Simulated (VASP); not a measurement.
# TiO2 (Rutile): quasiparticle gap under strain

How does the quasiparticle gap of TiO2 (Rutile) follow strain, and does the starting functional get the slope right? The cell is of the rutile type, one of the forms listed for this formula, which need not be the common one. The start is a cell from a database of measured crystal structures.

Method: PBE, no spin polarisation; plane waves and PAW (Ti_sv, O), in the first sound run; inputs show where later runs differ, in VASP 6.6.1.

Most raw output is cut from this account.

## (1) Starting point

It takes space group P4_2/mnm (No. 136, tetragonal). Conventional cell: a = 4.592 Å, b = 4.592 Å, c = 2.957 Å, α = 90.00°, β = 90.00°, γ = 90.00°. Ti has 6 O at 1.95 to 1.98 Å nearest. O has 3 Ti at 1.95 to 1.98 Å nearest. Farther neighbours and most contacts between anions are not listed.

Structure file:

```cif
data_structure
_symmetry_space_group_name_H-M 'P4_2/mnm'
_symmetry_Int_Tables_number 136
_cell_length_a 4.5922
_cell_length_b 4.5922
_cell_length_c 2.9574
_cell_angle_alpha 90.000
_cell_angle_beta 90.000
_cell_angle_gamma 90.000
_cell_volume 62.37
loop_
_atom_site_label
_atom_site_type_symbol
_atom_site_symmetry_multiplicity
_atom_site_Wyckoff_symbol
_atom_site_fract_x
_atom_site_fract_y
_atom_site_fract_z
_atom_site_occupancy
Ti1 Ti 2 a 0.50000 0.50000 0.50000 1
O1 O 4 f 0.80496 0.19504 0.50000 1
```

## (2) Relaxation

The atoms are relaxed first inside the given cell, which is kept (ISIF = 2), since band edges depend on the positions.

INCAR

```
SYSTEM = TiO2
PREC = Accurate
ENCUT = 520
EDIFF = 1E-06
NELM = 100
ISMEAR = 0
SIGMA = 0.05
LREAL = .FALSE.
ALGO = Normal
GGA = PE
NBANDS = 30
LASPH = .TRUE.
LWAVE = .FALSE.
LCHARG = .FALSE.
KPAR = 8
IBRION = 2
NSW = 60
ISIF = 2
EDIFFG = -0.01
```

POSCAR

```
TiO2
1.0
    4.5922000000      0.0000000000      0.0000000000
    0.0000000000      4.5922000000      0.0000000000
    0.0000000000      0.0000000000      2.9574000000
Ti O
2 4
Direct
    0.5000000000      0.5000000000      0.5000000000
    0.0000000000      0.0000000000      0.0000000000
    0.8049600000      0.1950400000      0.5000000000
    0.6950400000      0.6950400000      0.0000000000
    0.1950400000      0.8049600000      0.5000000000
    0.3049600000      0.3049600000      0.0000000000
```

KPOINTS

```
Automatic mesh
0
Gamma
5 5 7
0 0 0
```

Potentials, in the order of the species: Ti_sv and O (PBE family, release 64).

Command:

```bash
$ mpirun -np 8 vasp_std
```

The job ended after 9.6 s (8 MPI ranks of Intel Xeon 6975P-C (Granite Rapids), shared host; peak memory 1.6 GiB).

The run keeps the 16 symmetry operations of its start, so it cannot find a distortion of lower symmetry.

Relaxation path:

| step | energy less that of the first step (eV) | largest force (eV/Å) |
| --- | --- | --- |
| 1 | 0.0000 | 0.1258 |
| 2 | -0.0015 | 0.0023 |

The relaxed structure:

```cif
data_structure
_symmetry_space_group_name_H-M 'P 1'
_symmetry_Int_Tables_number 1
_cell_length_a 4.5922
_cell_length_b 4.5922
_cell_length_c 2.9574
_cell_angle_alpha 90.000
_cell_angle_beta 90.000
_cell_angle_gamma 90.000
_cell_volume 62.37
loop_
_atom_site_label
_atom_site_type_symbol
_atom_site_fract_x
_atom_site_fract_y
_atom_site_fract_z
_atom_site_occupancy
Ti1 Ti 0.50000 0.50000 0.50000 1
Ti2 Ti 0.00000 0.00000 0.00000 1
O3 O 0.80403 0.19597 0.50000 1
O4 O 0.69597 0.69597 0.00000 1
O5 O 0.19597 0.80403 0.50000 1
O6 O 0.30403 0.30403 0.00000 1
```

Numbers from this step:

```yaml
free_energy_toten: -53.6435 eV
fermi_energy: 5.167 eV
pressure: 5.774 GPa
```

At PBE, with these data sets, the largest force is down to 0.0023 eV/Å.

## (3) Ground state

This step: PBE, no spin polarisation; plane waves and PAW (Ti_sv_GW, O_GW) (VASP 6.6.1).

The orbitals come from a self-consistent PBE run with a tight EDIFF and a narrow smearing. KPOINTS_OPT adds the bands along a path, which shows whether the mesh holds the band edges.

INCAR

```
SYSTEM = TiO2
PREC = Accurate
ENCUT = 440
EDIFF = 1E-08
NELM = 100
ISMEAR = 0
SIGMA = 0.01
LREAL = .FALSE.
ALGO = Normal
GGA = PE
NBANDS = 30
LASPH = .TRUE.
LORBIT = 11
LWAVE = .TRUE.
LCHARG = .FALSE.
KPAR = 8
```

POSCAR

```
TiO2
1.0
    4.5922000000      0.0000000000      0.0000000000
    0.0000000000      4.5922000000      0.0000000000
    0.0000000000      0.0000000000      2.9574000000
Ti O
2 4
Direct
    0.5000000000      0.5000000000      0.5000000000
    0.0000000000      0.0000000000      0.0000000000
    0.8040255103      0.1959744897      0.5000000000
    0.6959744897      0.6959744897      0.0000000000
    0.1959744897      0.8040255103      0.5000000000
    0.3040255103      0.3040255103      0.0000000000
```

KPOINTS

```
Automatic mesh
0
Gamma
4 4 4
0 0 0
```

KPOINTS_OPT

```
Line mode
12
Line-mode
Reciprocal
  0.00000000   0.00000000   0.00000000 GAMMA
  0.00000000   0.50000000   0.00000000 X

  0.00000000   0.50000000   0.00000000 X
  0.50000000   0.50000000   0.00000000 M

  0.50000000   0.50000000   0.00000000 M
  0.00000000   0.00000000   0.00000000 GAMMA

  0.00000000   0.00000000   0.00000000 GAMMA
  0.00000000   0.00000000   0.50000000 Z

  0.00000000   0.00000000   0.50000000 Z
  0.00000000   0.50000000   0.50000000 R

  0.00000000   0.50000000   0.50000000 R
  0.50000000   0.50000000   0.50000000 A

  0.50000000   0.50000000   0.50000000 A
  0.00000000   0.00000000   0.50000000 Z

  0.00000000   0.50000000   0.00000000 X
  0.00000000   0.50000000   0.50000000 R

  0.50000000   0.50000000   0.00000000 M
  0.50000000   0.50000000   0.50000000 A
```

Potentials, in the order of the species: Ti_sv_GW and O_GW (PBE family, release 64).

Command:

```bash
$ mpirun -np 8 vasp_std
```

Wall time 22 s (8 MPI ranks); peak memory 1.6 GiB.

This step gave:

```
free energy (TOTEN)               : -58.2085 eV
Fermi energy                      : 4.973 eV
pressure                          : 0.8939 GPa
least gap on mesh and path        : 1.844 eV
least direct gap on mesh and path : 1.844 eV
```

The highest empty bands on the path are converged less tightly, to about 0.1 eV. The electronic bands at the labelled points (eV, zero at the valence-band top; v1 is the highest filled band, c1 the lowest empty one):

| point | v4 | v3 | v2 | v1 | c1 | c2 | c3 | c4 |
| --- | --- | --- | --- | --- | --- | --- | --- | --- |
| Γ | -0.72 | -0.47 | -0.47 | 0.00 | 1.84 | 2.13 | 2.38 | 2.48 |
| 0.55 of the way | -1.60 | -1.14 | -0.86 | -0.28 | 2.18 | 2.49 | 2.75 | 2.83 |
| X | -1.67 | -1.67 | -0.75 | -0.75 | 2.51 | 2.51 | 3.02 | 3.02 |
| 0.45 of the way | -1.52 | -1.52 | -1.06 | -1.06 | 2.29 | 2.29 | 2.79 | 2.79 |
| M | -1.33 | -1.33 | -1.09 | -1.09 | 1.88 | 1.88 | 2.51 | 2.51 |
| 0.45 of the way | -1.81 | -1.23 | -1.19 | -0.50 | 1.91 | 2.50 | 2.53 | 3.01 |
| Γ | -0.72 | -0.47 | -0.47 | 0.00 | 1.84 | 2.13 | 2.38 | 2.48 |
| 0.55 of the way | -1.72 | -1.66 | -1.66 | -0.61 | 2.24 | 2.57 | 2.91 | 3.20 |
| Z | -2.40 | -2.40 | -1.43 | -1.43 | 2.97 | 2.97 | 3.16 | 3.16 |
| 0.45 of the way | -1.88 | -1.88 | -1.61 | -1.61 | 2.52 | 2.52 | 3.17 | 3.17 |
| R | -2.05 | -2.05 | -1.05 | -1.05 | 1.90 | 1.90 | 3.19 | 3.19 |
| 0.55 of the way | -1.50 | -1.50 | -0.86 | -0.86 | 2.21 | 2.21 | 3.20 | 3.20 |
| A | -1.31 | -1.31 | -0.68 | -0.68 | 2.59 | 2.59 | 3.19 | 3.19 |
| 0.55 of the way | -1.95 | -1.68 | -1.40 | -1.34 | 2.15 | 2.80 | 3.17 | 3.18 |
| Z | -2.40 | -2.40 | -1.43 | -1.43 | 2.97 | 2.97 | 3.16 | 3.16 |
| jump to X | -1.67 | -1.67 | -0.75 | -0.75 | 2.51 | 2.51 | 3.02 | 3.02 |
| 0.45 of the way | -2.05 | -2.05 | -0.81 | -0.81 | 2.60 | 2.60 | 3.14 | 3.14 |
| R | -2.05 | -2.05 | -1.05 | -1.05 | 1.90 | 1.90 | 3.19 | 3.19 |
| jump to M | -1.33 | -1.33 | -1.09 | -1.09 | 1.88 | 1.88 | 2.51 | 2.51 |
| 0.45 of the way | -1.87 | -1.87 | -1.46 | -1.46 | 2.57 | 2.57 | 2.81 | 2.81 |
| A | -1.31 | -1.31 | -0.68 | -0.68 | 2.59 | 2.59 | 3.19 | 3.19 |

Of the projections kept (Ti, O), the largest for each band there, as a share of the weight inside these atoms' spheres; weight between the spheres isn't counted:

| point | v4 | v3 | v2 | v1 | c1 | c2 | c3 | c4 |
| --- | --- | --- | --- | --- | --- | --- | --- | --- |
| Γ | O 0.95 | O 0.97 | O 0.97 | O 0.96 | Ti 0.98 | Ti 0.90 | Ti 0.96 | Ti 1.00 |
| X | O 0.85 | O 0.85 | O 0.97 | O 0.97 | Ti 0.87 | Ti 0.87 | Ti 0.91 | Ti 0.91 |
| M | O 0.94 | O 0.94 | O 0.94 | O 0.94 | Ti 0.96 | Ti 0.96 | Ti 1.00 | Ti 1.00 |
| Γ | O 0.95 | O 0.97 | O 0.97 | O 0.96 | Ti 0.98 | Ti 0.90 | Ti 0.96 | Ti 1.00 |
| Z | O 0.84 | O 0.84 | O 0.90 | O 0.90 | Ti 0.84 | Ti 0.84 | Ti 0.96 | Ti 0.96 |
| R | O 0.76 | O 0.76 | O 0.98 | O 0.98 | Ti 0.98 | Ti 0.98 | Ti 0.97 | Ti 0.97 |

The cell has a gap of 1.84 eV on mesh and path.

## (4) Empty bands

The next step needs empty bands that the ground-state run didn't converge, so the Hamiltonian is diagonalised exactly for NBANDS bands, in a single step. LOPTICS writes the k-derivatives of the orbitals (WAVEDER), which give the long-wavelength limit of the screening.

INCAR

```
SYSTEM = TiO2
PREC = Accurate
ENCUT = 440
ISMEAR = 0
SIGMA = 0.01
LREAL = .FALSE.
GGA = PE
NBANDS = 192
LASPH = .TRUE.
ALGO = Exact
NELM = 1
LWAVE = .TRUE.
LCHARG = .FALSE.
LOPTICS = .TRUE.
NEDOS = 1000
CSHIFT = 0.1
```

POSCAR is that of step 3.

KPOINTS is that of step 3.

Command:

```bash
$ mpirun -np 8 vasp_std
```

Wall time 16 s (8 MPI ranks); peak memory 1.9 GiB.

The gap is read on the k-mesh alone, so it is an upper bound where the band edges lie off the mesh, and a coarse mesh can show a gap where there is none.

A gap read on the k-mesh alone can miss the band edges.

This step gave:

```
gap on the k-mesh              : 1.844 eV
least direct gap on the k-mesh : 1.844 eV
```

WAVECAR now holds 192 bands for 48 electrons. Its independent-particle dielectric tensor has xx, yy, zz = 7.7, 7.7, 9.4 on this mesh. It isn't tested for convergence in mesh or bands and lacks local fields, and at a small direct gap a coarse mesh makes it too large, which overscreens the GW step.

## (5) G0W0

This step: G0W0 on PBE, no spin polarisation; plane waves and PAW (Ti_sv_GW, O_GW) (VASP 6.6.1).

One pass of GW corrects the levels to first order, with G and W from the starting orbitals.

INCAR

```
SYSTEM = TiO2
PREC = Accurate
ENCUT = 440
ISMEAR = 0
SIGMA = 0.01
LREAL = .FALSE.
GGA = PE
NBANDS = 192
LASPH = .TRUE.
ALGO = EVGW0
NELMGW = 1
ENCUTGW = 120
NOMEGA = 48
PRECFOCK = Fast
NBANDSGW = 32
LWAVE = .FALSE.
LCHARG = .FALSE.
```

POSCAR is that of step 4.

KPOINTS is that of step 4.

Command:

```bash
$ mpirun -np 8 vasp_std
```

It took 4.2 min on 8 MPI ranks; peak memory 2 GiB.

Numbers from this step:

| Property | Result |
| --- | --- |
| quasiparticle gap on the mesh | 3.425 eV |
| smallest direct quasiparticle gap on the mesh | 3.479 eV |
| gap of the starting orbitals on the mesh | 1.844 eV |

GW takes the gap from 1.844 to 3.425 eV. The value holds for 192 bands, ENCUTGW = 120 eV and this mesh, and isn't shown to be converged in them. VASP warns that the automatic setting of its frequency mesh failed and advises more k points, so the value is in doubt.

## (6) Ground state of a strained cell, scale 0.98

This step: PBE, no spin polarisation; plane waves and PAW (Ti_sv_GW, O_GW) (VASP 6.6.1).

The two in-plane lattice vectors are scaled by 0.98, at the same cutoff, mesh and band count, and the chain is run again.

INCAR

```
SYSTEM = TiO2
PREC = Accurate
ENCUT = 440
EDIFF = 1E-08
NELM = 100
ISMEAR = 0
SIGMA = 0.01
LREAL = .FALSE.
ALGO = Normal
GGA = PE
NBANDS = 30
LASPH = .TRUE.
LORBIT = 11
LWAVE = .TRUE.
LCHARG = .FALSE.
KPAR = 8
```

Edit POSCAR of step 5 so:

```diff
@@ -2,4 +2,4 @@
 1.0
-    4.5922000000      0.0000000000      0.0000000000
-    0.0000000000      4.5922000000      0.0000000000
+    4.5003560000      0.0000000000      0.0000000000
+    0.0000000000      4.5003560000      0.0000000000
     0.0000000000      0.0000000000      2.9574000000
```

KPOINTS is that of step 5.

Command:

```bash
$ mpirun -np 8 vasp_std
```

Elapsed: 8.2 s, on 8 MPI ranks; peak memory 1.4 GiB.

Numbers from this step:

```
free energy (TOTEN)            : -58.0433 eV
Fermi energy                   : 5.544 eV
pressure                       : 10.75 GPa
gap on the k-mesh              : 1.919 eV
least direct gap on the k-mesh : 1.919 eV
```

The run ends at a pressure of 10.75 GPa, with forces up to 0.12 eV/Å.

## (7) Empty bands, scale 0.98

The empty bands are made again, for the run that follows.

INCAR

```
SYSTEM = TiO2
PREC = Accurate
ENCUT = 440
ISMEAR = 0
SIGMA = 0.01
LREAL = .FALSE.
GGA = PE
NBANDS = 192
LASPH = .TRUE.
ALGO = Exact
NELM = 1
LWAVE = .TRUE.
LCHARG = .FALSE.
LOPTICS = .TRUE.
NEDOS = 1000
CSHIFT = 0.1
```

POSCAR is that of step 6.

KPOINTS is that of step 6.

Command:

```bash
$ mpirun -np 8 vasp_std
```

The job ended after 14 s (8 MPI ranks; peak memory 1.8 GiB; 89 s of CPU time).

## (8) G0W0, scale 0.98

This step: G0W0 on PBE, no spin polarisation; plane waves and PAW (Ti_sv_GW, O_GW) (VASP 6.6.1).

G0W0 on the strained cell, with unchanged settings.

INCAR

```
SYSTEM = TiO2
PREC = Accurate
ENCUT = 440
ISMEAR = 0
SIGMA = 0.01
LREAL = .FALSE.
GGA = PE
NBANDS = 192
LASPH = .TRUE.
ALGO = EVGW0
NELMGW = 1
ENCUTGW = 120
NOMEGA = 48
PRECFOCK = Fast
NBANDSGW = 32
LWAVE = .FALSE.
LCHARG = .FALSE.
```

POSCAR is that of step 7.

KPOINTS is that of step 7.

Command:

```bash
$ mpirun -np 8 vasp_std
```

Wall time 3.6 min (8 MPI ranks); peak memory 1.9 GiB.

The gap is now 3.513 eV, +88 meV against the unstrained cell.

## (9) Ground state of a strained cell, scale 0.99

This step: PBE, no spin polarisation; plane waves and PAW (Ti_sv_GW, O_GW) (VASP 6.6.1).

The two in-plane lattice vectors are scaled by 0.99, at the same cutoff, mesh and band count, and the chain is run again.

INCAR

```
SYSTEM = TiO2
PREC = Accurate
ENCUT = 440
EDIFF = 1E-08
NELM = 100
ISMEAR = 0
SIGMA = 0.01
LREAL = .FALSE.
ALGO = Normal
GGA = PE
NBANDS = 30
LASPH = .TRUE.
LORBIT = 11
LWAVE = .TRUE.
LCHARG = .FALSE.
KPAR = 8
```

Edit POSCAR of step 8 so:

```diff
@@ -2,4 +2,4 @@
 1.0
-    4.5003560000      0.0000000000      0.0000000000
-    0.0000000000      4.5003560000      0.0000000000
+    4.5462780000      0.0000000000      0.0000000000
+    0.0000000000      4.5462780000      0.0000000000
     0.0000000000      0.0000000000      2.9574000000
```

KPOINTS is that of step 8.

Command:

```bash
$ mpirun -np 8 vasp_std
```

Run time: 6.4 s. Hardware: 8 MPI ranks; peak memory 1.4 GiB.

The run ends at a pressure of 5.59 GPa, with forces up to 0.054 eV/Å.

## (10) Empty bands, scale 0.99

INCAR

```
SYSTEM = TiO2
PREC = Accurate
ENCUT = 440
ISMEAR = 0
SIGMA = 0.01
LREAL = .FALSE.
GGA = PE
NBANDS = 192
LASPH = .TRUE.
ALGO = Exact
NELM = 1
LWAVE = .TRUE.
LCHARG = .FALSE.
LOPTICS = .TRUE.
NEDOS = 1000
CSHIFT = 0.1
```

POSCAR is that of step 9.

KPOINTS is that of step 9.

Command:

```bash
$ mpirun -np 8 vasp_std
```

The job ended after 13 s (8 MPI ranks; peak memory 1.9 GiB).

## (11) G0W0, scale 0.99

This step: G0W0 on PBE, no spin polarisation; plane waves and PAW (Ti_sv_GW, O_GW) (VASP 6.6.1).

INCAR

```
SYSTEM = TiO2
PREC = Accurate
ENCUT = 440
ISMEAR = 0
SIGMA = 0.01
LREAL = .FALSE.
GGA = PE
NBANDS = 192
LASPH = .TRUE.
ALGO = EVGW0
NELMGW = 1
ENCUTGW = 120
NOMEGA = 48
PRECFOCK = Fast
NBANDSGW = 32
LWAVE = .FALSE.
LCHARG = .FALSE.
```

POSCAR is that of step 10.

KPOINTS is that of step 10.

Command:

```bash
$ mpirun -np 8 vasp_std
```

Wall time 3.2 min (8 MPI ranks); peak memory 2 GiB.

The gap is now 3.466 eV, +41 meV against the unstrained cell. VASP warns that the automatic setting of its frequency mesh failed and advises more k points, so the value is in doubt.

## Correction: the frequency grid was too coarse

Before these numbers are used, one warning in the log of the run of step 5 needs an answer:

```text
 -----------------------------------------------------------------------------
|                                                                             |
|           W    W    AA    RRRRR   N    N  II  N    N   GGGG   !!!           |
|           W    W   A  A   R    R  NN   N  II  NN   N  G    G  !!!           |
|           W    W  A    A  R    R  N N  N  II  N N  N  G       !!!           |
|           W WW W  AAAAAA  RRRRR   N  N N  II  N  N N  G  GGG   !            |
|           WW  WW  A    A  R   R   N   NN  II  N   NN  G    G                |
|           W    W  A    A  R    R  N    N  II  N    N   GGGG   !!!           |
|                                                                             |
|     Automatic setting of frequency mesh for GW failed. Frequency mesh       |
|     properly not suitable for determining QP energies. Consider             |
|     increasing number of kpoints.                                           |
|                                                                             |
 -----------------------------------------------------------------------------
```

The input set NOMEGA = 48 and nothing else about the grid, which reaches 406 eV with a spacing of 0.72 eV near 10 eV. Its first step, 0.86 eV, is too large beside a starting gap of 1.84 eV. The warning suggests more k points, but the grid itself can be refined on the same mesh. Unless CSHIFT is set, fewer frequencies also mean a wider broadening of the response, and a wide broadening shifts the quasiparticle levels.

The cure is more frequencies, with the end of the grid's dense part (OMEGAMAX) set by hand. CSHIFT is fixed as well, or the broadening would change with every grid. After a fresh ground state and empty bands, the GW step runs with these changes:

```diff
-NOMEGA = 48
+NOMEGA = 384
+MAXMEM = 1400
+OMEGAMAX = 30
+CSHIFT = 0.2
```

MAXMEM only caps each rank's memory. One finer run alone wouldn't show convergence, so it is part of a series:

| run | NOMEGA | OMEGAMAX (eV) | CSHIFT (eV) | spacing near 10 eV (eV) | grid warning | gap (eV) | wall time |
| --- | --- | --- | --- | --- | --- | --- | --- |
| first run | 48 | default | default | 0.72 | yes | 3.425 | 4.2 min |
| the same again | 48 | default | default | 0.72 | yes | 3.425 | 7.5 min |
| test | 192 | 30 | 0.4 | 0.31 | no | 3.208 | 7.7 min |
| test | 192 | 30 | 0.2 | 0.31 | no | 3.180 | 5.7 min |
| rerun | 384 | 30 | 0.2 | 0.15 | no | 3.188 | 8.1 min |

Doubling the grid from 192 to 384 points moves the gap by 8 meV, and the warning is gone. Halving the broadening from 0.4 to 0.2 eV moves it by 29 meV. So the frequency integration is now good to about 0.03 eV. Differences are taken before rounding. The first run was on 8 MPI ranks of Intel Xeon 6975P-C (Granite Rapids), shared host. The new runs used another build of VASP 6.6.1, on 8 MPI ranks of AMD EPYC (Zen 3) in a virtual machine, shared host.

Each of these GW runs was repeated in this way:

| run | first gap (eV) | rerun (eV) | change (eV) | direct gap (eV) | NOMEGA | last doubling (eV) | wall time, on various hosts |
| --- | --- | --- | --- | --- | --- | --- | --- |
| G0W0 on PBE, first cell vector 4.592 Å (step 5) | 3.425 | 3.188 | -0.237 | 3.479 → 3.238 | 48 → 384 | +0.008 | 4.2 min (8 ranks) → 8.1 min (8 ranks) |
| G0W0 on PBE, first cell vector 4.500 Å (step 8) | 3.513 | 3.292 | -0.220 | 3.575 → 3.352 | 48 → 384 | +0.003 | 3.6 min (8 ranks) → 5.6 min (8 ranks) |
| G0W0 on PBE, first cell vector 4.546 Å (step 11) | 3.466 | 3.237 | -0.228 | 3.525 → 3.294 | 48 → 384 | +0.002 | 3.2 min (8 ranks) → 6.7 min (8 ranks) |

The coarse grids put every gap too high, by 0.22 to 0.24 eV. The reruns' values replace them. Differences between these gaps change by up to 0.016 eV. Anything else that rests on VASP's first quasiparticle levels still carries the first grid's error. The reruns keep the bands, response cutoff and k mesh of the first, so they say nothing about convergence in those.

(Part 1 of 2 ends here.)

[Lines on the potential files, build, host, timing and source positions are cut from VASP's logs without a mark.]

[Logs are printed without paths, hosts, clocks, repeated set-up lines and the standing remarks that a program may print on its own settings, such as how far it seeks lower states.]

[Hosts, paths, dates, database ids (printed as entryN), source tags and the programs' standing remarks are cut or masked in the printed files.]

[Pressures printed for these runs are not shown converged in the cutoff: they can be off by several GPa and have the wrong sign.]

[In band tables of VASP the shares of atoms and orbitals are scaled to a sum of 1 inside the atoms' spheres.]
